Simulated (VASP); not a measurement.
# GW on CaO (Lime)

Wanted: how far GW moves the Kohn-Sham levels of CaO (Lime). The cell is of the rock-salt type, one of the forms listed for this formula. The start is a cell from a database of measured crystal structures.

Method: PBE; plane waves and PAW (Ca_sv_GW, O_GW), in the first sound run; inputs show where later runs differ, in VASP 6.6.1.

Most raw output is cut from this account.

## 1. Set-up

The structure is cubic, space group Fm-3m (No. 225). The conventional cell has a = 4.813 Å, b = 4.813 Å, c = 4.813 Å, α = 90.00°, β = 90.00°, γ = 90.00°. Ca has 6 O at 2.41 Å nearest. O has 6 Ca at 2.41 Å nearest. Farther neighbours and most contacts between anions are not listed.

Coordinates:

```cif
data_structure
_symmetry_space_group_name_H-M 'P 1'
_symmetry_Int_Tables_number 1
_cell_length_a 3.4033
_cell_length_b 3.4033
_cell_length_c 3.4033
_cell_angle_alpha 60.000
_cell_angle_beta 60.000
_cell_angle_gamma 60.000
_cell_volume 27.87
loop_
_atom_site_label
_atom_site_type_symbol
_atom_site_fract_x
_atom_site_fract_y
_atom_site_fract_z
_atom_site_occupancy
Ca1 Ca 0.00000 0.00000 0.00000 1
O2 O 0.50000 0.50000 0.50000 1
```

## 2. Ground state

The orbitals come from a self-consistent PBE run with a tight EDIFF and a narrow smearing. KPOINTS_OPT adds the bands along a path, which shows whether the mesh holds the band edges.

Contents of INCAR:

```
SYSTEM = CaO
PREC = Accurate
ENCUT = 440
EDIFF = 1E-08
NELM = 100
ISMEAR = 0
SIGMA = 0.01
LREAL = .FALSE.
ALGO = Normal
GGA = PE
NBANDS = 14
LORBIT = 11
LWAVE = .TRUE.
LCHARG = .FALSE.
KPAR = 8
```

Contents of POSCAR:

```
CaO
1.0
    0.0000000000      2.4065000000      2.4065000000
    2.4065000000      0.0000000000      2.4065000000
    2.4065000000      2.4065000000      0.0000000000
Ca O
1 1
Direct
    0.0000000000      0.0000000000      0.0000000000
    0.5000000000      0.5000000000      0.5000000000
```

Contents of KPOINTS:

```
Automatic mesh
0
Gamma
6 6 6
0 0 0
```

Contents of KPOINTS_OPT:

```
Line mode
12
Line-mode
Reciprocal
  0.00000000   0.00000000   0.00000000 GAMMA
  0.50000000   0.00000000   0.50000000 X

  0.50000000   0.00000000   0.50000000 X
  0.50000000   0.25000000   0.75000000 W

  0.50000000   0.25000000   0.75000000 W
  0.37500000   0.37500000   0.75000000 K

  0.37500000   0.37500000   0.75000000 K
  0.00000000   0.00000000   0.00000000 GAMMA

  0.00000000   0.00000000   0.00000000 GAMMA
  0.50000000   0.50000000   0.50000000 L

  0.50000000   0.50000000   0.50000000 L
  0.62500000   0.25000000   0.62500000 U

  0.62500000   0.25000000   0.62500000 U
  0.50000000   0.25000000   0.75000000 W

  0.50000000   0.25000000   0.75000000 W
  0.50000000   0.50000000   0.50000000 L

  0.50000000   0.50000000   0.50000000 L
  0.37500000   0.37500000   0.75000000 K

  0.62500000   0.25000000   0.62500000 U
  0.50000000   0.00000000   0.50000000 X
```

Potentials, in the order of the species: Ca_sv_GW and O_GW (PBE family, release 64).

On the command line:

```bash
$ mpirun -np 8 vasp_std
```

Wall time 12 s (8 MPI ranks of AMD EPYC 7R43, shared host); peak memory 0.98 GiB; 82 s of CPU time.

This step gave:

* free energy (TOTEN): -17.77 eV
* Fermi energy: 4.663 eV
* pressure: -1.762 GPa
* least gap on mesh and path: 3.653 eV
* least direct gap on mesh and path: 4.033 eV

The highest empty bands on the path are converged less tightly, to about 0.1 eV. The electronic bands at the labelled points (eV, zero at the valence-band top; v1 is the highest filled band, c1 the lowest empty one):

```tsv
point	v3	v2	v1	c1	c2	c3	c4
Γ	0.00	0.00	0.00	4.70	6.23	6.23	6.23
0.45 of the way	-1.58	-0.27	-0.27	4.89	6.38	7.81	7.81
X	-1.31	-0.38	-0.38	3.65	8.02	8.87	9.51
0.45 of the way	-1.27	-0.78	-0.62	4.35	8.23	8.45	9.31
W	-1.27	-1.07	-1.07	6.31	6.31	8.36	9.51
0.45 of the way	-1.30	-1.17	-0.89	5.52	7.24	8.42	9.37
K	-1.33	-1.22	-0.78	5.14	7.97	8.53	9.02
0.45 of the way	-1.91	-0.99	-0.64	6.17	7.17	7.36	8.15
Γ	0.00	0.00	0.00	4.70	6.23	6.23	6.23
0.45 of the way	-1.34	-0.57	-0.57	6.19	6.57	7.03	7.03
L	-2.61	-1.18	-1.18	7.04	8.34	8.34	8.45
0.45 of the way	-2.23	-1.15	-1.08	6.67	7.32	8.49	9.06
U	-1.33	-1.22	-0.78	5.14	7.97	8.53	9.02
0.45 of the way	-1.31	-1.19	-0.86	5.41	7.42	8.45	9.31
W	-1.27	-1.07	-1.07	6.31	6.31	8.36	9.51
0.45 of the way	-1.95	-1.11	-1.03	6.68	6.72	8.82	8.84
L	-2.61	-1.18	-1.18	7.04	8.34	8.34	8.45
0.45 of the way	-2.23	-1.15	-1.08	6.67	7.32	8.49	9.06
K	-1.33	-1.22	-0.78	5.14	7.97	8.53	9.02
jump to U	-1.33	-1.22	-0.78	5.14	7.97	8.53	9.02
0.45 of the way	-1.29	-0.75	-0.53	4.16	8.24	8.83	9.17
X	-1.31	-0.38	-0.38	3.65	8.02	8.87	9.51
```

Of the projections kept (Ca, O), the largest for each band there; the rest of the weight can lie on other orbitals:

```tsv
point	v3	v2	v1	c1	c2	c3	c4
Γ	O 0.99	O 0.99	O 0.99	Ca 0.78	Ca 1.00	Ca 1.00	Ca 1.00
X	O 0.88	O 0.96	O 0.96	Ca 1.00	Ca 0.89	Ca 1.00	Ca 1.00
W	O 0.82	O 0.88	O 0.88	Ca 0.82	Ca 0.82	Ca 0.92	Ca 1.00
K	O 0.82	O 0.87	O 0.89	Ca 0.86	Ca 0.81	Ca 0.89	Ca 1.00
Γ	O 0.99	O 0.99	O 0.99	Ca 0.78	Ca 1.00	Ca 1.00	Ca 1.00
L	O 0.67	O 0.83	O 0.83	Ca 0.68	Ca 0.93	Ca 0.93	Ca 0.64
```

The cell has a gap of 3.65 eV on mesh and path.

## 3. Empty bands, functional PBE

ALGO = Exact makes the empty bands from the converged ground state in one step. LOPTICS writes the k-derivatives of the orbitals (WAVEDER), which give the long-wavelength limit of the screening.

Contents of INCAR:

```
SYSTEM = CaO
PREC = Accurate
ENCUT = 440
ISMEAR = 0
SIGMA = 0.01
LREAL = .FALSE.
GGA = PE
NBANDS = 184
ALGO = Exact
NELM = 1
LWAVE = .TRUE.
LCHARG = .FALSE.
LOPTICS = .TRUE.
NEDOS = 1000
CSHIFT = 0.1
```

POSCAR is that of step 2.

KPOINTS is that of step 2.

On the command line:

```bash
$ mpirun -np 8 vasp_std
```

Run time: 7.6 s. Hardware: 8 MPI ranks; peak memory 0.8 GiB; 50 s of CPU time.

The gap is read at the computed k points alone, so it is an upper bound if they miss the band edges.

A gap read on the k-mesh alone can miss the band edges.

Numbers from this step:

| Item | Value |
| --- | --- |
| gap on the k-mesh | 3.653 eV |
| least direct gap on the k-mesh | 4.033 eV |

WAVECAR now holds 184 bands for 16 electrons. Its independent-particle dielectric tensor has xx, yy, zz = 3.9, 3.9, 3.9 on this mesh, which isn't tested for convergence in mesh or bands and lacks local fields.

## 4. evGW0

This step: evGW0 on PBE; plane waves and PAW (Ca_sv_GW, O_GW) (VASP 6.6.1).

The lowest NBANDSGW levels in G are updated for four passes while W stays fixed, so the result depends less on the starting levels.

Contents of INCAR:

```
SYSTEM = CaO
PREC = Accurate
ENCUT = 440
ISMEAR = 0
SIGMA = 0.01
LREAL = .FALSE.
GGA = PE
NBANDS = 184
ALGO = EVGW0
NELMGW = 4
ENCUTGW = 200
NOMEGA = 48
PRECFOCK = Fast
NBANDSGW = 16
LWAVE = .FALSE.
LCHARG = .FALSE.
```

POSCAR is that of step 3.

KPOINTS is that of step 3.

On the command line:

```bash
$ mpirun -np 8 vasp_std
```

Wall time 19 min (8 MPI ranks); peak memory 1.8 GiB.

Numbers from this step:

- quasiparticle gap on the mesh: 6.487 eV
- smallest direct quasiparticle gap on the mesh: 6.788 eV
- gap of the starting orbitals on the mesh: 3.653 eV

QP gap by iteration, by row:

```tsv
iteration	gap (eV)	direct gap (eV)
1	5.949	6.351
2	6.385	6.703
3	6.47	6.774
4	6.487	6.788
```

GW takes the gap from 3.653 to 6.487 eV. The last pass still moved it by +17 meV. The value holds for 184 bands, ENCUTGW = 200 eV and this mesh, and isn't shown to be converged in them.

## 5. QPGW0

This step: QPGW0 on PBE; plane waves and PAW (Ca_sv_GW, O_GW) (VASP 6.6.1).

Here the orbitals are updated too, by diagonalising a Hermitian self-energy in the bands up to NBANDSGW.

Changes to INCAR since step 4:

```diff
@@ -8,3 +8,3 @@
 NBANDS = 184
-ALGO = EVGW0
+ALGO = QPGW0
 NELMGW = 4
@@ -13,3 +13,3 @@
 PRECFOCK = Fast
-NBANDSGW = 16
+NBANDSGW = 24
 LWAVE = .FALSE.
```

POSCAR is that of step 4.

KPOINTS is that of step 4.

On the command line:

```bash
$ mpirun -np 8 vasp_std
```

Elapsed: 49 min, on 8 MPI ranks; peak memory 3.1 GiB.

Numbers from this step:

```
quasiparticle gap on the mesh                 : 6.713 eV
smallest direct quasiparticle gap on the mesh : 7.142 eV
```

QP gap by iteration, by row:

```tsv
iteration	gap (eV)	direct gap (eV)
1	5.871	6.355
2	6.329	6.797
3	6.609	7.041
4	6.713	7.142
```

GW takes the gap from 3.653 to 6.713 eV. That is +226 meV against evGW0 on PBE. The last pass still moved it by +104 meV. The value holds for 184 bands, ENCUTGW = 200 eV and this mesh, and isn't shown to be converged in them.

## 6. Orbitals for another starting point

This step: PBE; plane waves and PAW (Ca_sv_GW, O_GW) (VASP 6.6.1).

A hybrid converges faster from good orbitals, so a cheap PBE run writes WAVECAR first.

Contents of INCAR:

```
SYSTEM = CaO
PREC = Accurate
ENCUT = 440
EDIFF = 1E-05
NELM = 100
ISMEAR = 0
SIGMA = 0.01
LREAL = .FALSE.
ALGO = Normal
GGA = PE
NBANDS = 14
LORBIT = 11
LWAVE = .TRUE.
LCHARG = .FALSE.
KPAR = 8
```

POSCAR is that of step 5.

KPOINTS is that of step 5.

On the command line:

```bash
$ mpirun -np 8 vasp_std
```

It took 2.8 s on 8 MPI ranks; peak memory 0.87 GiB.

This step gave:

```yaml
pressure: -1.699 GPa
```

The run ends at a pressure of -1.70 GPa.

## 7. Another starting point

This step: HSE06; plane waves and PAW (Ca_sv_GW, O_GW) (VASP 6.6.1).

To see how much the result owes to its start, the ground state is made again with HSE06. A small SIGMA keeps every occupation at zero or full.

Contents of INCAR:

```
SYSTEM = CaO
PREC = Accurate
ENCUT = 440
EDIFF = 1E-08
NELM = 100
ISMEAR = 0
SIGMA = 0.01
LREAL = .FALSE.
ALGO = Normal
LHFCALC = .TRUE.
AEXX = 0.25
GGA = PE
HFSCREEN = 0.2
LASPH = .TRUE.
NBANDS = 14
PRECFOCK = Fast
LORBIT = 11
LWAVE = .TRUE.
LCHARG = .FALSE.
KPAR = 8
```

POSCAR is that of step 6.

KPOINTS is that of step 6.

The WAVECAR or CHGCAR of an earlier step is read.

On the command line:

```bash
$ mpirun -np 8 vasp_std
```

It took 2.3 min on 8 MPI ranks; peak memory 1.6 GiB; 18 min of CPU time.

The PAW data sets were made with PBE, which is usual practice but a small mismatch for other functionals.

Numbers from this step:

* free energy (TOTEN): -20.83 eV
* Fermi energy: 3.585 eV
* gap on the k-mesh: 5.343 eV
* least direct gap on the k-mesh: 5.774 eV

## 8. Empty bands, functional HSE06

The next step needs empty bands that the ground-state run didn't converge, so the Hamiltonian is diagonalised exactly for NBANDS bands, in a single step. LOPTICS writes the k-derivatives of the orbitals (WAVEDER), which give the long-wavelength limit of the screening.

Contents of INCAR:

```
SYSTEM = CaO
PREC = Accurate
ENCUT = 440
ISMEAR = 0
SIGMA = 0.01
LREAL = .FALSE.
LHFCALC = .TRUE.
AEXX = 0.25
GGA = PE
HFSCREEN = 0.2
LASPH = .TRUE.
NBANDS = 184
PRECFOCK = Fast
ALGO = Exact
NELM = 1
LWAVE = .TRUE.
LCHARG = .FALSE.
LOPTICS = .TRUE.
NEDOS = 1000
CSHIFT = 0.1
```

POSCAR is that of step 7.

KPOINTS is that of step 7.

The run starts from files that an earlier step left in the folder.

On the command line:

```bash
$ mpirun -np 8 vasp_std
```

Elapsed: 6.9 min, on 8 MPI ranks; peak memory 1.7 GiB; 55 min of CPU time.

## 9. G0W0

This step: G0W0 on HSE06; plane waves and PAW (Ca_sv_GW, O_GW) (VASP 6.6.1).

G0W0 keeps orbitals and screening fixed and shifts each of the lowest NBANDSGW levels once.

Contents of INCAR:

```
SYSTEM = CaO
PREC = Accurate
ENCUT = 440
ISMEAR = 0
SIGMA = 0.01
LREAL = .FALSE.
LHFCALC = .TRUE.
AEXX = 0.25
GGA = PE
HFSCREEN = 0.2
LASPH = .TRUE.
NBANDS = 184
PRECFOCK = Fast
ALGO = EVGW0
NELMGW = 1
ENCUTGW = 200
NOMEGA = 48
NBANDSGW = 16
LWAVE = .FALSE.
LCHARG = .FALSE.
```

POSCAR is that of step 8.

KPOINTS is that of step 8.

The run starts from files that an earlier step left in the folder.

On the command line:

```bash
$ mpirun -np 8 vasp_std
```

It took 2.8 min on 8 MPI ranks; peak memory 2.5 GiB; 23 min of CPU time.

This step gave:

| Quantity | Value |
| --- | --- |
| quasiparticle gap on the mesh | 6.648 eV |
| smallest direct quasiparticle gap on the mesh | 7.124 eV |
| gap of the starting orbitals on the mesh | 5.343 eV |

GW takes the gap from 5.343 to 6.648 eV. That is +700 meV against the one-shot pass on PBE. The value holds for 184 bands, ENCUTGW = 200 eV and this mesh, and isn't shown to be converged in them.

## 10. Summary

This step: GW series: evGW0 on PBE, QPGW0 on PBE, G0W0 on HSE06; plane waves and PAW (VASP 6.6.1).

This step runs nothing: it gathers the runs above.

Cost is wall time times ranks on a shared host, with the step that makes the empty bands. GW runs:

```tsv
level	bands	ENCUTGW (eV)	NOMEGA	k mesh	starting gap (eV)	quasiparticle gap (eV)	direct gap (eV)	cost (core minutes)
evGW0 on PBE	184	200	48	6x6x6	3.653	6.487	6.788	153.6
QPGW0 on PBE	184	200	48	6x6x6	3.653	6.713	7.142	392
G0W0 on HSE06	184	200	48	6x6x6	5.343	6.648	7.124	78.15
```

## 11. Results

- evGW0 on PBE, 184 bands, ENCUTGW 200 eV, NOMEGA 48, mesh 6×6×6: 3.653 → 6.487 eV
- QPGW0 on PBE, 184 bands, ENCUTGW 200 eV, NOMEGA 48, mesh 6×6×6: 3.653 → 6.713 eV
- G0W0 on HSE06, 184 bands, ENCUTGW 200 eV, NOMEGA 48, mesh 6×6×6: 5.343 → 6.648 eV

In words: evGW0 gives a quasiparticle gap of 6.487 eV on the mesh, 2.83 eV over the PBE gap on the same mesh. On mesh and path the starting valence top lies at Γ and the conduction bottom at (0.5, 0.5, 0), so the starting gap is indirect. Both points lie on the GW mesh. Over the final values of the levels run here the gap spans 6.49 to 6.71 eV. In evGW0 the first pass, which is the one-shot result, gives 5.949 eV and pass 4 gives 6.487 eV; the last pass changed the gap by +17 meV, so more passes would move it further. In QPGW0 the first pass gives 5.871 eV and pass 4 gives 6.713 eV; the last pass changed the gap by +104 meV, so more passes would move it further. One-shot gaps: 5.949 eV from PBE and 6.648 eV from HSE06. The starting gaps span 1.69 eV and the one-shot gaps 0.70 eV. Bands, response cutoff and mesh weren't tested for convergence. Not tabulated here, as repeats of values shown or as unfit to read for their mesh, reference level or band range: eps2 curves (empty bands); eps1 curves and static values (empty bands); gaps (empty bands).

## A fault in the set-up: too few frequencies

VASP gave no warning about it, but the frequency grid of the run of step 4 is coarse. NOMEGA = 48 has to cover frequencies up to 322 eV, and near 10 eV its points are 1.20 eV apart. A coarse grid also brings a wide broadening, because the default CSHIFT goes as OMEGAMAX/NOMEGA, and that shifts the quasiparticle levels.

The cure is more frequencies, with the end of the grid's dense part (OMEGAMAX) set by hand. CSHIFT is fixed as well, or the broadening would change with every grid. After a fresh ground state and empty bands, the GW step runs with these changes:

```diff
-NOMEGA = 48
+NOMEGA = 384
+KPAR = 2
+MAXMEM = 1400
+OMEGAMAX = 30
+CSHIFT = 0.2
```

MAXMEM only caps each rank's memory and KPAR shares the k points among the ranks. All runs of the test:

| run | NOMEGA | OMEGAMAX (eV) | CSHIFT (eV) | spacing near 10 eV (eV) | gap (eV) | wall time |
| --- | --- | --- | --- | --- | --- | --- |
| first run | 48 | default | default | 1.20 | 6.487 | 19 min |
| the same again | 48 | default | default | 1.20 | 6.487 | 4.6 min |
| test | 192 | 30 | 0.4 | 0.30 | 6.442 | 5.8 min |
| test | 192 | 30 | 0.2 | 0.30 | 6.424 | 6.2 min |
| rerun | 384 | 30 | 0.2 | 0.15 | 6.422 | 8.4 min |

Doubling the grid from 192 to 384 points moves the gap by 2 meV. Halving the broadening from 0.4 to 0.2 eV moves it by 18 meV. The rerun is thus converged in the frequency integration to about 0.02 eV. The first run was on 8 MPI ranks of AMD EPYC 7R43 (Zen 3), shared host. The new runs used another build of VASP 6.6.1, on 16 MPI ranks of AMD EPYC (Zen 3) in a virtual machine, shared host.

Each of these GW runs was repeated in this way:

| run | first gap (eV) | rerun (eV) | change (eV) | direct gap (eV) | NOMEGA | last doubling (eV) | wall time, on various hosts |
| --- | --- | --- | --- | --- | --- | --- | --- |
| evGW0 on PBE (step 4) | 6.487 | 6.422 | -0.065 | 6.788 → 6.727 | 48 → 384 | -0.002 | 19 min (8 ranks) → 8.4 min (16 ranks) |
| QPGW0 on PBE (step 5) | 6.713 | 6.675 | -0.037 | 7.142 → 7.084 | 48 → 384 | +0.010 | 49 min (8 ranks) → 23 min (8 ranks) |
| G0W0 on HSE06 (step 9) | 6.648 | 6.617 | -0.031 | 7.124 → 7.093 | 48 → 384 | -0.004 | 2.8 min (8 ranks) → 2.8 min (8 ranks) |

The gaps move by -0.065 to -0.031 eV. The reruns' values replace the first ones, but for the doubts below. Any other number above that rests on the quasiparticle levels is still that of the coarse grid. Convergence in the bands, the response cutoff and the k mesh is a separate matter, which this test doesn't settle.

- QPGW0 on PBE (step 5). Iterated levels are sensitive to grid and broadening: over the finer runs of its series the gap ranges from 6.67 to 6.68 eV and the direct gap from 7.08 to 7.10 eV, so the rerun's is at least that uncertain. The last of its 4 passes still moves the gap by 0.11 eV, so it hasn't reached self-consistency.

[Lines on the potential files, build, host, timing and source positions are cut from VASP's logs without a mark.]

[Logs are printed without paths, hosts, clocks, repeated set-up lines and the standing remarks that a program may print on its own settings, such as how far it seeks lower states.]

[Hosts, paths, dates, database ids (printed as entryN), source tags and the programs' standing remarks are cut or masked in the printed files.]

[Pressures printed for these runs are not shown converged in the cutoff: they can be off by several GPa and have the wrong sign.]
